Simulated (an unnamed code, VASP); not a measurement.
# GeSe2 in two plane-wave programs

One calculation is typed for both programs; each brings its own data sets. How far apart do they land? The cell is taken from a series of runs on this material, whose earlier steps may have relaxed, scaled, displaced or heated it; both programs get it as it stands.

Method: plane waves, with VASP 6.6.1 beside it; PBE, in the unnamed code.

## Step 1: The structure

The cell holds 3 atoms: 1 Ge and 2 Se. Its edges and angles: a = 3.463 Å, b = 3.517 Å, c = 30.460 Å, α = 90.0°, β = 90.0°, γ = 119.5°. Vacuum lies along c.

## Step 2: VASP: zone-centre phonons, PBE

Second derivatives magnify differences that forces hide, and they need a tight electronic threshold.

Lines of VASP's logs that name or quote its potential files are left out.

Input file INCAR:

```
SYSTEM = GeSe2
PREC = Accurate
ENCUT = 500
EDIFF = 1E-08
NELM = 120
ISMEAR = 1
SIGMA = 0.2
LREAL = .FALSE.
ALGO = Normal
GGA = PE
NBANDS = 19
LORBIT = 11
LWAVE = .FALSE.
LCHARG = .FALSE.
ISIF = 2
LDIPOL = .TRUE.
IDIPOL = 3
DIPOL = 0.5 0.5 0.328
LVHAR = .TRUE.
IBRION = 8
LASPH = .TRUE.
GGA_COMPAT = .FALSE.
NELMDL = -8
KPAR = 2
```

Input file POSCAR:

```
GeSe2
1.0
    3.4634502412      0.0000000000      0.0000000000
   -1.7317251206      3.0606488711      0.0000000000
    0.0000000000      0.0000000000     30.4600000000
Ge Se
1 2
Direct
    0.3338688581      0.6677377163      0.3282994091
    0.6663989043      0.3327978085      0.3839127565
    0.6663989043      0.3327978085      0.2726860616
```

Input file KPOINTS:

```
Automatic mesh
0
Gamma
15 15 1
0 0 0
```

Potentials, in the order of the species: Ge_d and Se (PBE family, release 64).

Run with:

```
$ mpirun -np 2 vasp_std
```

Numbers of over 12 decimals in the logs are rounded to 6 here.

What it wrote:

```text
[banner, memory and clock lines left out]
running    2 mpi-ranks, on    1 nodes
 distrk:  each k-point on    1 cores,    2 groups
 distr:  one band on    1 cores,    1 groups

 POSCAR found type information on POSCAR GeSe
 POSCAR found :  2 types and       3 ions
 LDA part: xc-table for (Slater+PW92), standard interpolation
 POSCAR, INCAR and KPOINTS ok, starting setup
 FFT: planning ... GRIDC
 FFT: planning ... GRID_SOFT
 FFT: planning ... GRID
 WAVECAR not read
 entering main loop
       N       E                     dE             d eps       ncg     rms          rms(c)
DAV:   1     0.185461508474E+03    0.18546E+03   -0.10848E+04  2699   0.121E+03
DAV:   2     0.136394786077E+02   -0.17182E+03   -0.16605E+03  3255   0.238E+02
DAV:   3    -0.102936060265E+02   -0.23933E+02   -0.23800E+02  3202   0.107E+02
DAV:   4    -0.111272987886E+02   -0.83369E+00   -0.83112E+00  3358   0.250E+01
DAV:   5    -0.111606744144E+02   -0.33376E-01   -0.33370E-01  3644   0.466E+00
DAV:   6    -0.111610969132E+02   -0.42250E-03   -0.42249E-03  3464   0.462E-01
DAV:   7    -0.111611165702E+02   -0.19657E-04   -0.19657E-04  3730   0.952E-02
DAV:   8    -0.111611170069E+02   -0.43664E-06   -0.43651E-06  3559   0.122E-02    0.437E+00
DAV:   9    -0.110370065677E+02    0.12411E+00   -0.26219E-01  3595   0.547E+00    0.271E+00
DAV:  10    -0.110172213923E+02    0.19785E-01   -0.11973E-01  2699   0.180E+00    0.280E-01
DAV:  11    -0.110169777358E+02    0.24366E-03   -0.10047E-02  2749   0.830E-01    0.184E-01
DAV:  12    -0.110168915195E+02    0.86216E-04   -0.67809E-04  3063   0.172E-01    0.771E-02
DAV:  13    -0.110169006383E+02   -0.91187E-05   -0.26195E-04  3097   0.989E-02    0.257E-02
DAV:  14    -0.110169255630E+02   -0.24925E-04   -0.55247E-05  2844   0.478E-02    0.133E-02
[...]
DAV:  20    -0.110171256414E+02   -0.77771E-05   -0.14086E-07  2565   0.108E-03    0.742E-04
DAV:  21    -0.110171279946E+02   -0.23532E-05   -0.27658E-08  2716   0.846E-04    0.217E-04
DAV:  22    -0.110171292676E+02   -0.12731E-05   -0.38668E-08  2522   0.535E-04    0.180E-04
DAV:  23    -0.110171298058E+02   -0.53817E-06   -0.23636E-09  2505   0.266E-04    0.132E-04
DAV:  24    -0.110171303999E+02   -0.59408E-06   -0.66231E-09  2127   0.247E-04    0.456E-05
DAV:  25    -0.110171305027E+02   -0.10279E-06    0.12107E-09  2636   0.115E-04    0.615E-05
DAV:  26    -0.110171305888E+02   -0.86167E-07    0.12027E-09  2428   0.936E-05    0.116E-05
DAV:  27    -0.110171305962E+02   -0.74051E-08    0.16847E-09  2214   0.464E-05
   1 F= -.11017131E+02 E0= -.11018651E+02  d E =0.455972E-02
 Linear response reoptimize wavefunctions to high precision
DAV:   1    -0.110171306034E+02   -0.71927E-08    0.16880E-09  2287   0.344E-05
DAV:   2    -0.110171306035E+02   -0.34561E-10    0.17204E-09  1837   0.196E-05
DAV:   3    -0.110171306035E+02   -0.16371E-10    0.17156E-09  1582   0.141E-05
 Linear response DOF=           6
 Linear response progress:
  Degree of freedom:   1/  6
       N       E                     dE             d eps       ncg     rms          rms(c)
RMM:   1    -0.183030010774E+00   -0.18303E+00    0.67318E+00  4866   0.542E+01
RMM:   2    -0.188891737562E+00   -0.58617E-02   -0.98068E-03  7967   0.731E-01    0.515E-02
RMM:   3    -0.188836002223E+00    0.55735E-04   -0.58444E-04  8414   0.213E-01    0.316E-02
RMM:   4    -0.188581047875E+00    0.25495E-03   -0.74304E-05  8529   0.891E-02    0.313E-03
RMM:   5    -0.188584490251E+00   -0.34424E-05   -0.11476E-05  9162   0.339E-02    0.165E-03
RMM:   6    -0.188594377839E+00   -0.98876E-05   -0.19109E-06  9292   0.131E-02    0.503E-04
RMM:   7    -0.188597760302E+00   -0.33825E-05   -0.39851E-07  9339   0.492E-03    0.216E-04
RMM:   8    -0.188597917654E+00   -0.15735E-06   -0.53925E-08  9233   0.219E-03    0.337E-05
RMM:   9    -0.188598189616E+00   -0.27196E-06   -0.35232E-08  9480   0.889E-04    0.229E-05
RMM:  10    -0.188598288250E+00   -0.98633E-07    0.17411E-08  9356   0.421E-04    0.409E-06
RMM:  11    -0.188598338836E+00   -0.50587E-07   -0.12710E-08  9746   0.201E-04    0.468E-06
RMM:  12    -0.188598401107E+00   -0.62271E-07   -0.31719E-09  9759   0.103E-04    0.155E-06
RMM:  13    -0.188598376890E+00    0.24217E-07   -0.59745E-09  9103   0.540E-05    0.228E-06
RMM:  14    -0.188598400352E+00   -0.23462E-07   -0.44210E-09  9122   0.302E-05    0.433E-07
RMM:  15    -0.188598397911E+00    0.24410E-08   -0.22274E-09  6614   0.175E-05    0.878E-07
 first order change of Fermi-energy  -0.78112E-05
 force on displaced ion       1 direction 1 :  -3.539   0.001   0.000
 Linear response progress:
  Degree of freedom:   2/  6
       N       E                     dE             d eps       ncg     rms          rms(c)
RMM:   1    -0.183287209544E+00   -0.18329E+00    0.66716E+00  2755   0.540E+01
RMM:   2    -0.189196882055E+00   -0.59097E-02   -0.99318E-03  4503   0.735E-01    0.516E-02
RMM:   3    -0.189142917861E+00    0.53964E-04   -0.60312E-04  4715   0.215E-01    0.317E-02
RMM:   4    -0.188892604585E+00    0.25031E-03   -0.80516E-05  4863   0.908E-02    0.327E-03
RMM:   5    -0.188894420482E+00   -0.18159E-05   -0.15689E-05  5252   0.347E-02    0.166E-03
RMM:   6    -0.188902878374E+00   -0.84579E-05   -0.34444E-06  5254   0.134E-02    0.534E-04
RMM:   7    -0.188906253047E+00   -0.33747E-05   -0.15941E-06  5272   0.506E-03    0.225E-04
[...]
RMM:  14    -0.207229569551E+00    0.78023E-06    0.43117E-08  5377   0.114E-03    0.537E-04
[...]
RMM:  19    -0.207224015553E+00    0.13259E-06    0.17716E-07  5257   0.833E-05    0.326E-05
RMM:  20    -0.207223796456E+00    0.21910E-06    0.11714E-07  5341   0.620E-05    0.683E-06
RMM:  21    -0.207223733701E+00    0.62754E-07    0.72970E-08  5438   0.343E-05    0.760E-06
RMM:  22    -0.207223764170E+00   -0.30469E-07    0.37069E-08  5245   0.200E-05    0.242E-06
RMM:  23    -0.207223796550E+00   -0.32380E-07    0.19194E-08  5234   0.119E-05    0.117E-06
RMM:  24    -0.207223828387E+00   -0.31838E-07    0.98462E-09  4964   0.836E-06    0.116E-06
RMM:  25    -0.207223839585E+00   -0.11197E-07    0.59105E-09  4517   0.539E-06    0.569E-07
RMM:  26    -0.207223844811E+00   -0.52258E-08    0.20267E-09  4114   0.408E-06    0.115E-07
 first order change of Fermi-energy   0.46102E+00
 force on displaced ion       1 direction 3 :  -0.000   0.009   5.118
 Linear response progress:
  Degree of freedom:   4/  6
       N       E                     dE             d eps       ncg     rms          rms(c)
RMM:   1    -0.735520637627E-01   -0.73552E-01    0.43639E-02  9566   0.127E+00
RMM:   2    -0.732934303531E-01    0.25863E-03   -0.38488E-03  7496   0.327E-01    0.810E-02
RMM:   3    -0.735227718820E-01   -0.22934E-03   -0.16051E-04  7797   0.726E-02    0.436E-02
RMM:   4    -0.738197490928E-01   -0.29698E-03   -0.43844E-05  8544   0.400E-02    0.594E-03
RMM:   5    -0.738267328330E-01   -0.69837E-05   -0.21125E-06  8880   0.861E-03    0.221E-03
RMM:   6    -0.738228148298E-01    0.39180E-05   -0.25023E-07  8727   0.262E-03    0.117E-03
RMM:   7    -0.738232845588E-01   -0.46973E-06   -0.33511E-08  8764   0.101E-03    0.644E-04
RMM:   8    -0.738271570100E-01   -0.38725E-05    0.27278E-08  8837   0.615E-04    0.126E-04
RMM:   9    -0.738278703876E-01   -0.71338E-06    0.12745E-08  9194   0.174E-04    0.456E-05
RMM:  10    -0.738277364401E-01    0.13395E-06    0.28472E-08  8808   0.788E-05    0.812E-06
RMM:  11    -0.738278061030E-01   -0.69663E-07   -0.30510E-08  9392   0.218E-05    0.466E-06
RMM:  12    -0.738278436373E-01   -0.37534E-07    0.75308E-09  8796   0.961E-06    0.101E-06
RMM:  13    -0.738278464002E-01   -0.27629E-08    0.65093E-09  7357   0.228E-06    0.350E-07
 first order change of Fermi-energy  -0.63486E-04
 force on displaced ion       2 direction 1 :   0.006   0.006   0.000
 Linear response progress:
  Degree of freedom:   5/  6
       N       E                     dE             d eps       ncg     rms          rms(c)
RMM:   1    -0.742674444981E-01   -0.74267E-01    0.43783E-02  5410   0.128E+00
RMM:   2    -0.739020994856E-01    0.36535E-03   -0.39042E-03  4274   0.331E-01    0.820E-02
RMM:   3    -0.741330156054E-01   -0.23092E-03   -0.14636E-04  4423   0.716E-02    0.442E-02
RMM:   4    -0.744331115182E-01   -0.30010E-03   -0.46947E-05  4892   0.404E-02    0.104E-02
RMM:   5    -0.744372169206E-01   -0.41054E-05   -0.36756E-06  4866   0.990E-03    0.493E-03
RMM:   6    -0.744375317511E-01   -0.31483E-06   -0.78266E-07  4907   0.527E-03    0.121E-03
RMM:   7    -0.744376960080E-01   -0.16426E-06   -0.29362E-09  5074   0.136E-03    0.469E-04
RMM:   8    -0.744425622052E-01   -0.48662E-05   -0.27313E-08  4909   0.674E-04    0.718E-05
RMM:   9    -0.744427098203E-01   -0.14762E-06   -0.57647E-09  5052   0.177E-04    0.308E-05
RMM:  10    -0.744426485817E-01    0.61239E-07   -0.19814E-09  5005   0.811E-05    0.879E-06
RMM:  11    -0.744426862747E-01   -0.37693E-07   -0.24098E-09  5115   0.244E-05    0.469E-06
RMM:  12    -0.744427303614E-01   -0.44087E-07    0.42173E-09  5000   0.172E-05    0.190E-06
RMM:  13    -0.744427415867E-01   -0.11225E-07    0.59941E-09  4947   0.835E-06    0.155E-06
RMM:  14    -0.744427363389E-01    0.52478E-08    0.50009E-09  5070   0.130E-05    0.741E-07
 first order change of Fermi-energy   0.19099E-02
 force on displaced ion       2 direction 2 :  -0.000   0.133   0.083
 Linear response progress:
  Degree of freedom:   6/  6
       N       E                     dE             d eps       ncg     rms          rms(c)
RMM:   1    -0.146755988494E+00   -0.14676E+00   -0.28872E-02  5555   0.179E+00
RMM:   2    -0.121773789951E+00    0.24982E-01   -0.15315E-02  4882   0.599E-01    0.320E-01
RMM:   3    -0.128571614547E+00   -0.67978E-02   -0.18989E-02  4916   0.430E-01    0.471E-01
RMM:   4    -0.113758078852E+00    0.14814E-01   -0.40562E-03  5048   0.238E-01    0.584E-02
RMM:   5    -0.113758069888E+00    0.89636E-08   -0.27690E-04  4861   0.669E-02    0.198E-02
RMM:   6    -0.113881900218E+00   -0.12383E-03   -0.11259E-05  5028   0.161E-02    0.109E-02
RMM:   7    -0.114016614835E+00   -0.13471E-03   -0.72234E-06  4956   0.105E-02    0.262E-03
RMM:   8    -0.114057461727E+00   -0.40847E-04   -0.82510E-07  4803   0.348E-03    0.144E-03
RMM:   9    -0.114114713669E+00   -0.57252E-04   -0.15909E-06  5115   0.337E-03    0.755E-04
RMM:  10    -0.114142027494E+00   -0.27314E-04   -0.11880E-06  4726   0.237E-03    0.390E-04
RMM:  11    -0.114149769370E+00   -0.77419E-05   -0.25747E-07  5284   0.107E-03    0.201E-04
RMM:  12    -0.114152776335E+00   -0.30070E-05   -0.29190E-07  4870   0.984E-04    0.105E-04
RMM:  13    -0.114152379491E+00    0.39684E-06   -0.24161E-07  5221   0.432E-04    0.647E-05
RMM:  14    -0.114151390923E+00    0.98857E-06   -0.51270E-07  4939   0.356E-04    0.360E-05
RMM:  15    -0.114150169673E+00    0.12213E-05   -0.10154E-07  5213   0.154E-04    0.274E-05
RMM:  16    -0.114149108478E+00    0.10612E-05    0.47295E-08  5196   0.112E-04    0.105E-05
RMM:  17    -0.114148583251E+00    0.52523E-06    0.14984E-08  5191   0.534E-05    0.480E-06
RMM:  18    -0.114148366183E+00    0.21707E-06   -0.87197E-11  5134   0.282E-05    0.229E-06
RMM:  19    -0.114148351536E+00    0.14647E-07   -0.26297E-09  5080   0.150E-05    0.133E-06
RMM:  20    -0.114148379211E+00   -0.27675E-07    0.51657E-09  4865   0.967E-06    0.983E-07
RMM:  21    -0.114148432238E+00   -0.53028E-07    0.47164E-09  4673   0.615E-06    0.904E-07
RMM:  22    -0.114148475102E+00   -0.42864E-07    0.99868E-10  4429   0.335E-06    0.463E-07
RMM:  23    -0.114148514020E+00   -0.38918E-07    0.69885E-10  4066   0.270E-06    0.170E-07
RMM:  24    -0.114148520988E+00   -0.69675E-08    0.19948E-09  2844   0.130E-06    0.808E-08
 first order change of Fermi-energy  -0.30193E+00
 force on displaced ion       2 direction 3 :   0.000   0.072  -8.099
 Linear response finished
```

Hardware: 2 MPI ranks of Intel Xeon Platinum 8488C (Sapphire Rapids), shared host.

Parts of OUTCAR (step 2):

```text
ion  position               nearest neighbor table
   1  0.334  0.668  0.328-   2 2.63   2 2.63   3 2.63   3 2.63   2 2.65   3 2.65
   2  0.666  0.333  0.384-   1 2.63   1 2.63   1 2.65
   3  0.666  0.333  0.273-   1 2.63   1 2.63   1 2.65

  LATTYP: Found a base centered orthorhombic cell.
 ALAT       =     3.4634502412
 B/A-ratio  =     1.7673987833
 C/A-ratio  =     8.7946983149

 Subroutine GETGRP returns: Found  4 space group operations
 (whereof  2 operations were pure point group operations)

The static configuration has the point symmetry C_1h.
 The point group associated with its full space group is C_2v.

 Found     64 irreducible k-points:

   k-points           NKPTS =     64   k-points in BZ     NKDIM =     64   number of bands    NBANDS=     19

   dimension x,y,z NGX =    28 NGY =   28 NGZ =  224
   dimension x,y,z NGXF=    56 NGYF=   56 NGZF=  448

   ENCUT  =  500.0 eV  36.75 Ry    6.06 a.u.   6.31  6.41 55.54*2*pi/ulx,y,z

   NELECT =      26.0000    total number of electrons

 k-points in reciprocal lattice and weights: Automatic mesh
   0.00000000  0.00000000  0.00000000       0.004
   0.06666667 -0.00000000  0.00000000       0.018
   0.13333333  0.00000000  0.00000000       0.018
   0.20000000  0.00000000  0.00000000       0.018
   0.26666667  0.00000000  0.00000000       0.018
   0.33333333  0.00000000  0.00000000       0.018
   0.40000000 -0.00000000  0.00000000       0.018
   0.46666667 -0.00000000  0.00000000       0.018
   0.00000000  0.06666667  0.00000000       0.009
[...]
0.00000000  0.46666667  0.00000000       0.009
   0.06666667  0.46666667  0.00000000       0.009

 dipolmoment           0.000000      0.000000     -0.000000 electrons x Angstroem

 average (electrostatic) potential at core
       1 -83.0685       2 -61.6709       3 -61.6709

  Total        0.9074221      0.2814167      0.0378318      0.0000000      0.0000000      0.0000000
  in kB        4.5026435      1.3963943      0.1877222      0.0000000      0.0000000      0.0000000
  external PRESSURE =       2.0289200 kB  Pullay stress =       0.0000000 kB

  energy-cutoff  :      500.00
  volume of cell :      322.89
      direct lattice vectors                 reciprocal lattice vectors
     3.463450241  0.000000000  0.000000000     0.288729426  0.163364052  0.000000000
    -1.731725121  3.060648871  0.000000000     0.000000000  0.326728103  0.000000000
     0.000000000  0.000000000 30.460000000     0.000000000  0.000000000  0.032829941

 POSITION                                       TOTAL-FORCE (eV/Angst)
 -----------------------------------------------------------------------------------
     -0.00000      2.04371     10.00000        -0.000000      0.000607      0.000000
      1.73173      1.01858     11.69398         0.000000     -0.000303      0.016173
      1.73173      1.01858      8.30602         0.000000     -0.000303     -0.016173
 -----------------------------------------------------------------------------------
    total drift:                                0.000001      0.000114     -0.000142

 Eigenvectors and eigenvalues of the dynamical matrix
 ----------------------------------------------------

   1 f  =    5.330781 THz    33.494283 2PiTHz  177.815703 cm-1    22.046327 meV
             X         Y         Z           dx          dy          dz
     -0.000000  2.043711 10.000000     0.000000    0.039656   -0.000000
      1.731725  1.018577 11.693983    -0.000000   -0.019378    0.706285
      1.731725  1.018577  8.306017    -0.000000   -0.019378   -0.706285

   2 f  =    4.925365 THz    30.946983 2PiTHz  164.292505 cm-1    20.369665 meV
             X         Y         Z           dx          dy          dz
     -0.000000  2.043711 10.000000     0.000000   -0.000000   -0.238755
      1.731725  1.018577 11.693983    -0.000000   -0.004437    0.686643
      1.731725  1.018577  8.306017    -0.000000    0.004437    0.686643

   3 f  =    4.166236 THz    26.177231 2PiTHz  138.970666 cm-1    17.230159 meV
             X         Y         Z           dx          dy          dz
     -0.000000  2.043711 10.000000    -0.828372    0.000000   -0.000000
      1.731725  1.018577 11.693983     0.396106    0.000000    0.000000
      1.731725  1.018577  8.306017     0.396106    0.000000    0.000000

   4 f  =    3.966322 THz    24.921135 2PiTHz  132.302256 cm-1    16.403382 meV
             X         Y         Z           dx          dy          dz
     -0.000000  2.043711 10.000000    -0.000000    0.822893    0.000000
      1.731725  1.018577 11.693983     0.000000   -0.400327   -0.034085
      1.731725  1.018577  8.306017     0.000000   -0.400327    0.034085

   5 f/i=    0.005251 THz     0.032992 2PiTHz    0.175150 cm-1     0.021716 meV
             X         Y         Z           dx          dy          dz
     -0.000000  2.043711 10.000000     0.560178   -0.000000   -0.000000
      1.731725  1.018577 11.693983     0.585748   -0.000000    0.000000
      1.731725  1.018577  8.306017     0.585748   -0.000000    0.000000

   6 f/i=    0.026893 THz     0.168972 2PiTHz    0.897047 cm-1     0.111220 meV
             X         Y         Z           dx          dy          dz
     -0.000000  2.043711 10.000000     0.000000    0.566811    0.000000
      1.731725  1.018577 11.693983     0.000000    0.582548    0.000071
      1.731725  1.018577  8.306017     0.000000    0.582548   -0.000071

   7 f/i=    2.342026 THz    14.715385 2PiTHz   78.121585 cm-1     9.685838 meV
             X         Y         Z           dx          dy          dz
     -0.000000  2.043711 10.000000     0.000000    0.000000    0.000000
      1.731725  1.018577 11.693983    -0.707107    0.000000    0.000000
      1.731725  1.018577  8.306017     0.707107   -0.000000    0.000000

   8 f/i=    2.426128 THz    15.243810 2PiTHz   80.926909 cm-1    10.033653 meV
             X         Y         Z           dx          dy          dz
     -0.000000  2.043711 10.000000     0.000000    0.000000   -0.013792
      1.731725  1.018577 11.693983    -0.000000   -0.707005   -0.006967
      1.731725  1.018577  8.306017     0.000000    0.707005   -0.006967

   9 f/i=    4.442586 THz    27.913589 2PiTHz  148.188707 cm-1    18.373050 meV
             X         Y         Z           dx          dy          dz
     -0.000000  2.043711 10.000000    -0.000000    0.000000    0.970982
      1.731725  1.018577 11.693983     0.000000   -0.011133    0.168740
      1.731725  1.018577  8.306017    -0.000000    0.011133    0.168740

 ELASTIC MODULI CONTR FROM IONIC RELAXATION (kBar)
 Direction    XX          YY          ZZ          XY          YZ          ZX
 --------------------------------------------------------------------------------
 XX        -105.3267    -91.7668   -220.4669      0.0000     -0.0000      0.0000
 YY         -91.7668    -83.6992   -196.8821      0.0000     -0.0000      0.0000
 ZZ        -220.4669   -196.8821   -467.6210      0.0000     -0.0000      0.0000
 XY           0.0000      0.0000      0.0000     -0.2505     -0.0000     -0.0000
 YZ          -0.0000     -0.0000     -0.0000     -0.0000     -0.0074     -0.0000
 ZX           0.0000      0.0000      0.0000     -0.0000     -0.0000     -0.0000
 --------------------------------------------------------------------------------

 vacuum level on the upper side and lower side of the slab         2.028         2.028
```

Energies printed during the response cycles are not total energies of the cell.

## Correction: the dipole correction in a response run

The input of VASP's phonon run in step 2 combines linear response (IBRION = 8) with the dipole correction (LDIPOL). VASP doesn't warn of that, but in this version the combination can spoil the modes that move atoms along the normal. The modes show it: a free slab can be moved in any direction at no cost, so three of them must be zero, yet only two lie within 10 cm⁻¹ of zero.

The rerun leaves the dipole correction out. Changes to INCAR:

```diff
-LDIPOL = .TRUE.
-IDIPOL = 3
-DIPOL = 0.5 0.5 0.328
-LVHAR = .TRUE.
-KPAR = 2
+KPAR = 8
```

KPAR shares the k points among the ranks. The runs side by side:

| run | LDIPOL |
| --- | --- |
| first run | on |
| rerun | off |
| finite displacements | on |

The modes in cm⁻¹, with imaginary ones negative and each column sorted, so that a row need not be the same vibration throughout:

| no. | first run | rerun | finite displacements |
| --- | --- | --- | --- |
| 1 | -148.2 | -81.0 | -81.1 |
| 2 | -80.9 | -78.1 | -78.3 |
| 3 | -78.1 | -0.9 | -0.4 |
| 4 | -0.9 | -0.5 | -0.3 |
| 5 | -0.2 | -0.2 | -0.1 |
| 6 | 132.3 | 132.3 | 133.1 |
| 7 | 139.0 | 139.0 | 138.5 |
| 8 | 164.3 | 168.2 | 168.7 |
| 9 | 177.8 | 177.6 | 177.5 |

Finite displacements (IBRION = 6) are an independent check, and do work with the dipole correction. Row by row, the rerun and that check differ by at most 0.8 cm⁻¹. The first run was on 2 MPI ranks of Intel Xeon Platinum 8488C (Sapphire Rapids), shared host. The new runs used another build of VASP 6.6.1, on 8 MPI ranks of AMD EPYC (Zen 3) in a virtual machine, shared host.

Row by row, the first run and the rerun differ most at no. 1 (-148.2 against -81.0 cm⁻¹) and no. 3 (-78.1 against -0.9 cm⁻¹). The new values replace the first ones. The other numbers above are still those of the first settings.

(Continued in part 2 of 2.)

[Lines on the potential files, build, host, timing and source positions are cut from VASP's logs without a mark.]

[Logs are printed without paths, hosts, clocks, repeated set-up lines and the standing remarks that a program may print on its own settings, such as how far it seeks lower states.]

[Hosts, paths, dates, database ids (printed as entryN), source tags and the programs' standing remarks are cut or masked in the printed files.]

[VASP runs that did not converge can be left out without a line of their own.]
